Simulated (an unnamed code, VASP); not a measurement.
# HfSeS in two plane-wave programs

Wanted: the spread between two codes on one cell, functional and k mesh. The cell is taken from a series of runs on this material, whose earlier steps may have relaxed, scaled, displaced or heated it; both programs get it as it stands.

Method: plane waves, with VASP 6.6.1 beside it; LDA, in the unnamed code.

## Step 1: The structure

The cell holds 3 atoms: 1 Hf, 1 S and 1 Se. Its edges and angles: a = 3.547 Å, b = 3.547 Å, c = 30.000 Å, α = 90.0°, β = 90.0°, γ = 120.0°. Vacuum lies along c.

## Step 2: unnamed code: zone-centre phonons, LDA, pair 1

The unnamed code runs on its PAW soft_1 files.

Second derivatives magnify differences that forces hide, and they need a tight electronic threshold.

The input, input.yaml:

```yaml
crystal:
  lattice:
    - [3.5466921255, 0.0, 0.0]
    - [-1.7733460627, 3.0715254801, 0.0]
    - [0.0, 0.0, 30.0]
  atoms:
    - { symbol: Hf, position: [0.0, 0.0, 0.3347233286] }
    - { symbol: S, position: [0.3333333333, 0.6666666667, 0.3819666858] }
    - { symbol: Se, position: [0.6666666667, 0.3333333333, 0.2799766522] }
  periodic: [true, true, false]
kpoints:
  mp_grid: { grid: [12, 12, 1] }
hamiltonian:
  xc: lda
  pseudopotentials: { kind: paw, paw: { folder: soft_1 }, xc_functional: pbe }
scf:
  occupations: { method: gaussian, width: 0.02 }
output:
  eigenvalues: true
phonons:
  method: dfpt
```

Command:

```console
> dft run input.yaml --threads 8 --pin off --max-ram 16384MiB --backend cpu --events-out ev --progress --plain --runs-dir out
```

Numbers of over 12 decimals in the logs are rounded to 6 here.

Log:

```text
Engine: dft, aarch64-unknown-linux-gnu
Pseudopotentials: kind: paw
Pseudopotential: Hf, paw, valence charge 26, recommended cutoff 420 eV (normal), soft_1/Hf.paw
Pseudopotential: S, paw, valence charge 6, recommended cutoff 420 eV (normal), soft_1/S.paw
Pseudopotential: Se, paw, valence charge 16, recommended cutoff 420 eV (normal), soft_1/Se.paw
Functional definition: SPW92
  exchange = slater_x
  correlation = pw_c
Crystal: 3 atoms, lattice volume = 326.813 Å³
Basis set: ecut = 420 eV, 6311 PW (Γ), exchange–correlation on 48×48×432 points (8 copies of the dense FFT grid, shifted against one another)
Bands: 29, of which v1, the nominal top of the filled ones, is band 24 counted from 1 (23 counted from 0)
Symmetry: 6 space group operations
k-points: 43 of 144 (irreducible under 2 space group operations, time reversal used)
Non-local potential: Hf, projectors of the file, l = 0: 3, l = 1: 2, l = 2: 2, l = 3: 3
Non-local potential: S, projectors of the file, l = 0: 2, l = 1: 2, l = 2: 1
Non-local potential: Se, projectors of the file, l = 0: 2, l = 1: 2, l = 2: 3, l = 3: 1
PAW form: soft (Blöchl's): semilocal exchange-correlation on the pseudo side does not see the compensation charge
PAW frozen core: Hf, regenerated for the run's functional, and the local potential with it (the file was generated under x = pbe(κ = 0.804, μ = 0.219515), c = pbe(β = 0.066725))
PAW frozen core: S, regenerated for the run's functional, and the local potential with it (the file was generated under x = pbe(κ = 0.804, μ = 0.219515), c = pbe(β = 0.066725))
PAW frozen core: Se, regenerated for the run's functional, and the local potential with it (the file was generated under x = pbe(κ = 0.804, μ = 0.219515), c = pbe(β = 0.066725))
PAW one-centre angular grid: Hf, 590 points (default); XC on 64 Gauss nodes
PAW one-centre angular grid: S, 110 points (default); XC on 64 Gauss nodes
PAW one-centre angular grid: Se, 590 points (default); XC on 64 Gauss nodes
Initial density: superposition of atomic densities (neutral atoms: chi_scale 0, normalization atom)
Initial wavefunctions: pseudopotential atomic-orbital guess
Functional: x = slater, c = lda
SCF iter   1: F=—  HF=-21735.160194 eV  |F-HF|=—  |Δ(HF+E_count)|=         —  Δρ=2.04e-2  dr2=1.99e0  ethr=3.10e-3  ⟨swp⟩=15.5  Hψ=8991  notcnv=0
preconditioner: auto → Resta (q_TF=auto, 1.982 Å⁻¹)  ε∞=1.9  [insulator: Δε(μ)=0.895 eV  Ē_g=11.953 eV  σ=0.020 eV  W_gap=1.00  n_scr=18 (ndim 8)  ℏωp=11.3 eV  f_vac=0.773  D(μ)=0.00/eV (n_scr^D=0)  ε∞_Penn≈1.9  vacuum switching on, ρ_ref=1.0e-2 e/Å³]
SCF iter   2: F=—  HF=-21734.540224 eV  |F-HF|=—  |Δ(HF+E_count)|=   6.20e-1  Δρ=7.53e-3  dr2=2.60e-1  ethr=3.10e-3  ⟨swp⟩=4.7  Hψ=2972  notcnv=0  defer=43
SCF iter   3: F=—  HF=-21734.494738 eV  |F-HF|=—  |Δ(HF+E_count)|=   4.55e-2  Δρ=4.27e-3  dr2=1.02e-1  ethr=5.42e-4  ⟨swp⟩=4.2  Hψ=2820  notcnv=0  defer=43
SCF iter   4: F=—  HF=-21734.477183 eV  |F-HF|=—  |Δ(HF+E_count)|=   1.76e-2  Δρ=1.80e-3  dr2=2.16e-2  ethr=2.13e-4  ⟨swp⟩=4.1  Hψ=2447  notcnv=0  defer=43
SCF iter   5: F=—  HF=-21734.480919 eV  |F-HF|=—  |Δ(HF+E_count)|=   3.74e-3  Δρ=1.35e-3  dr2=5.22e-2  ethr=4.50e-5  ⟨swp⟩=4.6  Hψ=2680  notcnv=0  defer=43  recentre
SCF iter   6: F=—  HF=-21734.475923 eV  |F-HF|=—  |Δ(HF+E_count)|=   5.00e-3  Δρ=8.58e-4  dr2=4.77e-3  ethr=4.50e-5  ⟨swp⟩=4.1  Hψ=2143  notcnv=0  defer=43
SCF iter   7: F=—  HF=-21734.475597 eV  |F-HF|=—  |Δ(HF+E_count)|=   3.26e-4  Δρ=2.11e-4  dr2=3.24e-4  ethr=9.94e-6  ⟨swp⟩=2.7  Hψ=1823  notcnv=0  defer=43
SCF iter   8: F=—  HF=-21734.475602 eV  |F-HF|=—  |Δ(HF+E_count)|=   4.58e-6  Δρ=6.50e-5  dr2=1.11e-5  ethr=6.74e-7  ⟨swp⟩=3.3  Hψ=2310  notcnv=0  defer=43
SCF iter   9: F=—  HF=-21734.475646 eV  |F-HF|=—  |Δ(HF+E_count)|=   4.39e-5  Δρ=9.92e-5  dr2=2.79e-5  ethr=2.31e-8  ⟨swp⟩=4.6  Hψ=3558  notcnv=0  defer=43
SCF iter  10: F=—  HF=-21734.475607 eV  |F-HF|=—  |Δ(HF+E_count)|=   3.84e-5  Δρ=2.57e-5  dr2=1.63e-6  ethr=2.31e-8  ⟨swp⟩=3.1  Hψ=2707  notcnv=0  defer=43
SCF iter  11: F=—  HF=-21734.475677 eV  |F-HF|=—  |Δ(HF+E_count)|=   6.98e-5  Δρ=5.69e-6  dr2=1.68e-7  ethr=3.39e-9  ⟨swp⟩=3.4  Hψ=2930  notcnv=0  defer=43
SCF iter  12: F=—  HF=-21734.475677 eV  |F-HF|=—  |Δ(HF+E_count)|=   2.70e-8  Δρ=3.09e-6  dr2=2.25e-8  ethr=3.50e-10  ⟨swp⟩=3.1  Hψ=2527  notcnv=0  defer=43
SCF iter  13: F=—  HF=-21734.475677 eV  |F-HF|=—  |Δ(HF+E_count)|=   3.29e-8  Δρ=6.21e-7  dr2=1.75e-9  ethr=4.69e-11  ⟨swp⟩=3.0  Hψ=2859  notcnv=0  defer=43
SCF iter  14: F=—  HF=-21734.475677 eV  |F-HF|=—  |Δ(HF+E_count)|=  8.88e-10  Δρ=1.62e-7  dr2=7.71e-10  ethr=3.64e-12  ⟨swp⟩=3.3  Hψ=2924  notcnv=0  defer=43
SCF iter  15: F=-21734.475677 eV  HF=-21734.475677 eV  |F-HF|=0.00e0  |Δ(HF+E_count)|=  1.53e-10  Δρ=3.82e-8  dr2=5.15e-12  ethr=1.00e-12  ⟨swp⟩=21.8  Hψ=11094  notcnv=0
SCF 1 converged in 15 iterations: F = -21734.475677 eV  dr2 = 5.15e-12
  greatest PAW one-centre occupation: 1.000 electrons in one spin orbital (limit 2), on the Se atom at site 2 (counted from 0), in its partial waves of l = 2
DFPT response loops at Γ: preconditioner auto → none (the input reference at scf.mixing.eps_inf says where Resta's filter doesn't serve); β = 0.50; Broyden in place of MSR1
SCF converged after 15 iterations
Free energy (F): -21734.475677 eV
Harris-Foulkes:  -21734.475677 eV  (|F-HF|=0.00e0)
Internal energy: -21734.475677 eV  (E = F + TS)
E sigma→0 (E₀):  -21734.475677 eV
Fermi energy:    -5.467346 eV
--- Per-component energies (eV) ---
  E_band       = -1308.917033
  E_kinetic    = 627.470261
  E_local      = -128766.607410  (includes V_loc(G=0)·N_el)
  E_nonlocal   = -240.252431
  E_hartree    = 63886.430391
  E_xc         = -438.233440
  E_vxc        = -429.624136  (∫ρ·V_xc dr)
  E_paw        = -10078.007965  (= ΣΔE_a)
  E_vpaw       = -272.763794  (= ΣTr[D̂ρ^β])
  E_aug_tail   = -0.000283  (compensation charges beyond the density's cutoff)
  E_ewald      = 53269.897554
  E_core_change = 4.827646  (= ΣΔE_core)
  E_smearing   = -0.000000  (= −TS)
  E_closure    = 0.000000  (closes the sum)
  Σ components = -21734.475677   (vs F -21734.475677, Δ=0.00e0)
--- Band table (eV; the first three rows and the last of 43) ---
  k-point 0: bands = [... 20 lower, -8.6493, -7.3179, -5.5794, -5.5794, -4.2228, -4.2228, -3.8024, -1.1112, ... 1 higher]
  k-point 1: bands = [... 20 lower, -8.6114, -7.0987, -6.2712, -5.8720, -4.2063, -3.8876, -3.5731, -1.0137, ... 1 higher]
  k-point 2: bands = [... 20 lower, -8.5284, -7.5530, -6.7676, -6.3325, -4.4621, -3.3146, -3.1719, -1.4107, ... 1 higher]
  k-point 42: bands = [... 20 lower, -9.0204, -8.5022, -8.3016, -7.5015, -3.7227, -3.2805, -1.8506, -1.0390, ... 1 higher]
--- Phonons (Γ-DFPT): 6 representative perturbations + reference, on 43 of 144 k-points (Σ response iterations 28) ---
  k mesh reduced under 2 symmetry operations, with k and −k counted as one. Each operation leaves every solved perturbation unchanged. A smaller set is not used because it would not reduce the number of displacements times k-points to solve
  ASR residual: 4.591e-5 → 0.000e0 eV/Å²; symmetrization residual: 2.368e-5 eV/Å²
  ASR residual per site (eV/Å²): 4.59e-5 3.20e-5 3.06e-5
  Γ frequencies (cm⁻¹): 0.00 0.00 0.00 106.25 106.25 229.73 232.59 232.59 325.13
  non-analytic LO–TO correction: not included (Born effective charges unavailable; polar crystals: no LO–TO splitting at Γ)
```

The job ended after 50 s (8 threads of Arm Neoverse V1, shared host; peak memory 1.7 GiB).

Reading the cycles: dr2 is the Hartree energy of the density residual (eV), the measure of convergence; HF is the Harris–Foulkes estimate of the energy, which meets the free energy F at convergence.

(Part 1 of 3 ends here.)

[Lines on the potential files, build, host, timing and source positions are cut from VASP's logs without a mark.]

[Logs are printed without paths, hosts, clocks, repeated set-up lines and the standing remarks that a program may print on its own settings, such as how far it seeks lower states.]

[Hosts, paths, dates, database ids (printed as entryN), source tags and the programs' standing remarks are cut or masked in the printed files.]

[VASP runs that did not converge can be left out without a line of their own.]
